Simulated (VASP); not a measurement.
# Eu3Mg (Pm-3m) in VASP: notebook, part 2 of 2

VASP 6.6.1. The steps go on from the part before.

**3. Single point, PBEsol, collinear spin, ferromagnetic start**

File INCAR:

```
SYSTEM = Eu3Mg
  ALGO = Normal
  EDIFF = 1E-6
  ENCUT = 520
  GGA = PS
  ISIF = 2
  ISMEAR = 1
  ISPIN = 2
  LASPH = .True.
  LCHARG = .False.
  LMAXMIX = 6
  LORBIT = 11
  LREAL = .False.
  LWAVE = .False.
  MAGMOM = 7 7 7 0
  NBANDS = 38
  NELM = 150
  PREC = Accurate
  SIGMA = 0.2
```

File KPOINTS:

```
k-points
0
Gamma
  5 5 5
  0 0 0
```

File POSCAR:

```
Eu3Mg
1.0
    5.2990700000      0.0000000000      0.0000000000
    0.0000000000      5.2990700000      0.0000000000
    0.0000000000      0.0000000000      5.2990700000
Eu Mg
3 1
Direct
    0.5000000000      0.5000000000      0.0000000000
    0.5000000000      0.0000000000      0.5000000000
    0.0000000000      0.5000000000      0.5000000000
    0.0000000000      0.0000000000      0.0000000000
```

Potentials or basis: VASP PAW PBE potentials, release 64 (Eu, Mg).

On the command line:

```bash
$ cat potpaw_PBE.64/Eu/POTCAR potpaw_PBE.64/Mg/POTCAR > POTCAR
$ mpirun -np 1 vasp_std > vasp.out
```

OUTCAR:

```text
SYSTEM = Eu3Mg
   EDIFF = 1E-6
   ENCUT = 520
   GGA = PS
   ISIF = 2
   ISMEAR = 1
   ISPIN = 2
   LASPH = .True.
   LORBIT = 11
   LREAL = .False.
   NELM = 150
   PREC = Accurate

 ion  position               nearest neighbor table
   1  0.500  0.500  0.000-
   2  0.500  0.000  0.500-
   3  0.000  0.500  0.500-
   4  0.000  0.000  0.000-

  LATTYP: Found a simple cubic cell.
 ALAT       =     5.2990700000

  Lattice vectors:

 A1 = (   5.2990700000,   0.0000000000,   0.0000000000)
 A2 = (   0.0000000000,   5.2990700000,   0.0000000000)
 A3 = (   0.0000000000,   0.0000000000,   5.2990700000)

Analysis of symmetry for initial positions (statically):
=====================================================================
 Subroutine PRICEL returns:
 Original cell was already a primitive cell.

 Routine SETGRP: Setting up the symmetry group for a
 simple cubic supercell.

 Subroutine GETGRP returns: Found 48 space group operations
 (whereof 48 operations were pure point group operations)
 out of a pool of 48 trial point group operations.

The static configuration has the point symmetry O_h .

Analysis of symmetry for dynamics (positions and initial velocities):
=====================================================================
 Subroutine PRICEL returns:
 Original cell was already a primitive cell.

 Routine SETGRP: Setting up the symmetry group for a
 simple cubic supercell.

 Subroutine GETGRP returns: Found 48 space group operations
 (whereof 48 operations were pure point group operations)
 out of a pool of 48 trial point group operations.

The dynamic configuration has the point symmetry O_h .

Analysis of structural, dynamic, and magnetic symmetry:
=====================================================================
 Subroutine PRICEL returns:
 Original cell was already a primitive cell.

 Routine SETGRP: Setting up the symmetry group for a
 simple cubic supercell.

 Subroutine GETGRP returns: Found 48 space group operations
 (whereof 48 operations were pure point group operations)
 out of a pool of 48 trial point group operations.

The overall configuration has the point symmetry O_h .

 Subroutine INISYM returns: Found 48 space group operations
 (whereof 48 operations are pure point group operations),
 and found     1 'primitive' translations

----------------------------------------------------------------------------------------

                                     Primitive cell

  volume of cell :     148.7986

  direct lattice vectors                    reciprocal lattice vectors
     5.299070000  0.000000000  0.000000000     0.188712359  0.000000000  0.000000000
     0.000000000  5.299070000  0.000000000     0.000000000  0.188712359  0.000000000
     0.000000000  0.000000000  5.299070000     0.000000000  0.000000000  0.188712359
[... 65 lines left out ...]
   ISTART =      0    job   : 0-new  1-cont  2-samecut
   ICHARG =      2    charge: 1-file 2-atom 10-const
   ISPIN  =      2    spin polarized calculation?
   LNONCOLLINEAR =      F non collinear calculations
   LSORBIT =      F    spin-orbit coupling
   LASPH  =      T    aspherical Exc in radial PAW
   ENCUT  =  520.0 eV  38.22 Ry    6.18 a.u.   9.85  9.85  9.85*2*pi/ulx,y,z
   NELM   =    150;   NELMIN=  2; NELMDL= -5     # of ELM steps
   EDIFF  = 0.1E-05   stopping-criterion for ELM
   LREAL  =      F    real-space projection
   EDIFFG = 0.1E-04   stopping-criterion for IOM
   NSW    =      0    number of steps for IOM
   IBRION =     -1    ionic relax: 0-MD 1-quasi-New 2-CG
   NFREE  =      0    steps in history (QN), initial steepest desc. (CG)
   ISIF   =      2    stress and relaxation
   ISYM   =      2    0-nonsym 1-usesym 2-fastsym
   POTIM  = 0.5000    time-step for ionic-motion
   TEBEG  =    0.0;   TEEND  =   0.0 temperature during run
   PSTRESS=    0.0 pullay stress
   NELECT =      53.0000    total number of electrons
   NUPDOWN=      -1.0000    fix difference up-down
   EMIN   =  10.00;   EMAX   =-10.00  energy-range for DOS
   EFERMI =   0.00;   METHOD = LEGACY
   ISMEAR =     1;   SIGMA  =   0.20  broadening in eV -4-tet -1-fermi 0-gaus
   EFERMI_NEDOS =   21; number of points for ismear=-14 and -15
   IALGO  =     38    algorithm
   IMIX   =      4    mixing-type and parameters
     AMIX     =   0.40;   BMIX     =  1.00
     AMIX_MAG =   1.60;   BMIX_MAG =  1.00
  volume/ion in A,a.u.               =      37.20       251.04
  Fermi-wavevector in a.u.,A,eV,Ry     =   1.160470  2.192970 18.322828  1.346690
  Thomas-Fermi vector in A             =   2.297052
   LORBIT       =     11    0 simple, 1 ext, 2 COOP (PROOUT), +10 PAW based schemes
   GGA     = PS    functional components
   LHFCALC =     F    Hartree Fock is set to
   AEXX    =    0.0000 exact exchange contribution
   IVDW    =     0    specifies the selected vdW correction
   LEPSILON=     F    determine dielectric tensor
   LRPA    =     F    only Hartree local field effects (RPA)
 spin polarized calculation
 Methfessel and Paxton  Order N= 1 SIGMA  =   0.20
  energy-cutoff  :      520.00
  volume of cell :      148.80
 maximum number of plane-waves:      4022
 NGX is ok and might be reduce to    40
   NGX = 19   NGY = 19   NGZ = 19

 number of electron      52.9999987 magnetization      22.8539755

 Free energy of the ion-electron system (eV)
  ---------------------------------------------------
  ext. energy  EPLUGINS =         0.00000000
  ---------------------------------------------------
  free energy    TOTEN  =       -36.81882348 eV

  energy without entropy =      -36.95241627  energy(sigma->0) =      -36.86335441

 E-fermi :   1.9673     XC(G=0):  -8.8800

 val. band max:        1.9569410642   @ k =   0.4000   0.2000   0.0000
 cond. band min:       1.9678525956   @ k =   0.4000   0.0000   0.0000
 fundamental gap:      0.0109115313
 Fermi energy:         1.9673477022

 spin component 1

 k-point     1 :       0.0000    0.0000    0.0000
  band No.  band energies     occupation
      1     -39.5616      1.00000
      2     -39.5056      1.00000
      3     -39.5056      1.00000
      4     -18.5651      1.00000
      5     -18.5651      1.00000
      6     -18.5651      1.00000
[... 399 lines left out ...]
     37       1.7528      1.03113
     38       2.1406     -0.00512
 Fermi energy:         1.9673477022

 spin component 2

 k-point     1 :       0.0000    0.0000    0.0000
  band No.  band energies     occupation
      1     -36.4230      1.00000
      2     -36.3530      1.00000
      3     -36.3530      1.00000
      4     -16.2523      1.00000
      5     -16.2523      1.00000
      6     -16.2523      1.00000
[... 399 lines left out ...]
     37       6.4349      0.00000
     38       6.4861      0.00000

------------------------ aborting loop because EDIFF is reached ----------------------------------------

  FORCE on cell =-STRESS in cart. coord.  units (eV):
  Direction    XX          YY          ZZ          XY          YZ          ZX
  --------------------------------------------------------------------------------------
  -------------------------------------------------------------------------------------
  Total       -2.0839891     -2.0839891     -2.0839891     -0.0000000      0.0000000     -0.0000000
  in kB      -22.4391840    -22.4391840    -22.4391840     -0.0000000      0.0000000     -0.0000000
  external PRESSURE =     -22.4391840 kB  Pullay stress =       0.0000000 kB

 VOLUME and BASIS-vectors are now :
 -----------------------------------------------------------------------------
  energy-cutoff  :      520.00
  volume of cell :      148.80
      direct lattice vectors                 reciprocal lattice vectors
     5.299070000  0.000000000  0.000000000     0.188712359  0.000000000  0.000000000
     0.000000000  5.299070000  0.000000000     0.000000000  0.188712359  0.000000000
     0.000000000  0.000000000  5.299070000     0.000000000  0.000000000  0.188712359

 POSITION                                       TOTAL-FORCE (eV/Angst)
 -----------------------------------------------------------------------------------
      2.64954      2.64954      0.00000         0.000000      0.000000      0.000000
      2.64954      0.00000      2.64954         0.000000      0.000000      0.000000
      0.00000      2.64954      2.64954         0.000000      0.000000      0.000000
      0.00000      0.00000      0.00000         0.000000      0.000000      0.000000
 -----------------------------------------------------------------------------------
    total drift:                                0.000000     -0.000000     -0.000000

  FREE ENERGIE OF THE ION-ELECTRON SYSTEM (eV)
  ---------------------------------------------------
  free  energy   TOTEN  =       -36.8188234784 eV

  energy  without entropy=      -36.9524162667  energy(sigma->0) =      -36.86335441

 total charge

# of ion       s       p       d       f       tot
--------------------------------------------------
    1        2.076   5.681   0.331   6.634  14.721
    2        2.076   5.681   0.331   6.634  14.721
    3        2.076   5.681   0.331   6.634  14.721
    4        0.228   0.097   0.005   0.000   0.330
--------------------------------------------------
tot          6.455  17.139   0.999  19.901  44.493

 magnetization (x)

# of ion       s       p       d       f       tot
--------------------------------------------------
    1        0.005  -0.077   0.198   6.631   6.757
    2        0.005  -0.077   0.198   6.631   6.757
    3        0.005  -0.077   0.198   6.631   6.757
    4       -0.015   0.025   0.002   0.000   0.013
--------------------------------------------------
tot         -0.001  -0.206   0.597  19.892  20.282
```

OSZICAR:

```text
N       E                     dE             d eps       ncg     rms          rms(c)
DAV:   1     0.558654962551E+03    0.55865E+03   -0.17866E+04  1870   0.580E+03
DAV:   2     0.177947765434E+03   -0.38071E+03   -0.31094E+03  2190   0.493E+02
[... lines left out ...]
DAV: 145    -0.368188361153E+02   -0.19914E-05   -0.72283E-06  1052   0.101E-02    0.896E-02
DAV: 146    -0.368188330129E+02    0.31024E-05   -0.61339E-06  1024   0.206E-02    0.884E-02
DAV: 147    -0.368188298338E+02    0.31792E-05   -0.57196E-06  1080   0.170E-02    0.873E-02
DAV: 148    -0.368188223531E+02    0.74807E-05   -0.88262E-06  1794   0.314E-02    0.816E-02
DAV: 149    -0.368188240977E+02   -0.17447E-05   -0.57093E-06  1356   0.185E-02    0.818E-02
DAV: 150    -0.368188234784E+02    0.61935E-06   -0.46265E-06  1066   0.140E-02
   1 F= -.36818823E+02 E0= -.36863354E+02  d E =0.133593E+00  mag=    22.8544
```

Run time: 30 min. Hardware: 1 thread of AMD EPYC 7R13, shared host; peak memory 0.33 GiB.

What came out:

| Quantity | Value |
| --- | --- |
| Free energy | -36.8188 eV |
| Pressure | -2.2 GPa |
| Net moment | 22.85 μB per cell |
| Site moments | Eu +6.76; Mg +0.01 μB |
| Valence electrons inside the program's atomic spheres | Eu 14.72; Mg 0.33 |

Caveat: the highest band isn't always empty, so the run may have too few bands; the PAW data sets were made with another functional, which shifts forces and pressure a little; spin-orbit coupling is left out, which moves the levels of the heavy elements; semilocal functionals describe open f shells poorly, which spoils levels, moments and volumes. The state reached can hang on the start; a lower one may exist.

**4. Single point, PBEsol, collinear spin, ferromagnetic start**

File INCAR:

```
PREC = Accurate
ENCUT = 520
EDIFF = 1E-7
ISMEAR = 1
SIGMA = 0.1
LREAL = False
LASPH = True
NELM = 150
ALGO = Normal
ISIF = 2
LWAVE = False
LCHARG = True
ISPIN = 2
MAGMOM = 7 7 7 0
LORBIT = 11
LMAXMIX = 6
GGA = PS
LELF = True
LVHAR = True
NBANDS = 38
```

File KPOINTS:

```
regular mesh
0
Gamma
  5 5 5
```

POSCAR is that of step 3.

On the command line:

```bash
$ cat potpaw_PBE.64/Eu/POTCAR potpaw_PBE.64/Mg/POTCAR > POTCAR
$ mpirun -np 1 vasp_std > vasp.out
```

It took 10 min on 1 thread of AMD EPYC 7R13, shared host; peak memory 0.33 GiB.

The run converged. Its results:

* Free energy: -36.8323 eV
* Pressure: -2.0 GPa
* Net moment: 22.77 μB per cell
* Site moments: Eu +6.74; Mg +0.02 μB
* Valence electrons inside the program's atomic spheres: Eu 14.71; Mg 0.33

Levels at points of the mesh, in eV from the Fermi level:
Spin up:
```csv
k point,band 35,band 36,band 37,band 38
"(0.00, 0.00, 0.00)",-0.34,-0.34,-0.34,-0.32
```
Spin down:
| k point | band 12 | band 13 | band 14 | band 15 | band 16 | band 17 | band 18 | band 19 |
| --- | --- | --- | --- | --- | --- | --- | --- | --- |
| (0.00, 0.00, 0.00) | -17.78 | -4.12 | -1.26 | 0.06 | 0.06 | 0.80 | 0.80 | 0.80 |

Caveat: the highest band isn't always empty, so the run may have too few bands; the PAW data sets were made with another functional, which shifts forces and pressure a little; spin-orbit coupling is left out, which moves the levels of the heavy elements; semilocal functionals describe open f shells poorly, which spoils levels, moments and volumes.

**5. Overview**

```tsv
smearing	pressure (GPa)	moment (μB)
methfessel-paxton 0.5 eV	-2.1	22.54
methfessel-paxton 0.2 eV	-2.2	22.85
methfessel-paxton 0.1 eV	-2.0	22.77
```

Alike in all rows: task single point; level PBEsol; potentials or basis VASP PAW PBE potentials, release 64 (Eu, Mg); spin collinear, ferromagnetic start; cell as given; k mesh 5 × 5 × 5; cutoff (eV) 520.

Caveats: the highest band isn't always empty, so the run may have too few bands; the PAW data sets were made with another functional, which shifts forces and pressure a little; spin-orbit coupling is left out, which moves the levels of the heavy elements; semilocal functionals describe open f shells poorly, which spoils levels, moments and volumes.

Total energies depend on the potentials used, so only differences within one code and one set of settings carry meaning.

Follow-up:

The output of the VASP runs behind these results holds a warning:

```
Your highest band is occupied at some k-points! Unless you are
performing a calculation for an insulator or semiconductor, without
unoccupied bands, you have included TOO FEW BANDS!! Please increase
the parameter NBANDS in file INCAR to ensure that the highest band
is unoccupied at all k-points. It is always recommended to include
a few unoccupied bands to accelerate the convergence of
molecular-dynamics runs (even for insulators or semiconductors),
since the presence of unoccupied bands improves wavefunction
prediction and helps to suppress 'band-crossings'.
```

With so few bands the highest one wasn't always empty. A run without an empty band can't tell whether further states should be occupied, and if they should, its results are off.

The runs in the next table were repeated with the change shown and all else as before. The warning no longer appears.

| run | change | quantity | first run | second run |
| --- | --- | --- | --- | --- |
| Eu3Mg, PBEsol, 5×5×5 mesh, EDIFF 1e-06, SIGMA 0.5; its input isn't in this part, but step 5 uses its results | NBANDS 38 → 54 | size of the cell's net moment (μB) | 22.54 | 22.92 |
| step 4: Eu3Mg, PBEsol, 5×5×5 mesh, EDIFF 1e-07, SIGMA 0.1, LELF .TRUE., LVHAR .TRUE. | NBANDS 38 → 54 | energy per atom, σ → 0 (eV) | -9.2083 | -9.2136 |
| step 3: Eu3Mg, PBEsol, 5×5×5 mesh, EDIFF 1e-06, SIGMA 0.2 | NBANDS 38 → 54 | energy per atom, σ → 0 (eV) | -9.2158 | -9.2201 |

As far as this setting goes, the second runs' values are the better ones. The other settings and the input cells are as before, and weren't tested. What the text above works out from the first values needs another look. Some second runs also end with a different moment, so part of their change may come from a different magnetic state.

All runs used VASP 6.6.1, the later ones in a build with local bug fixes that don't change this comparison. The second runs took 162 s to 206 s each on one core of an Intel Xeon, on a shared host.
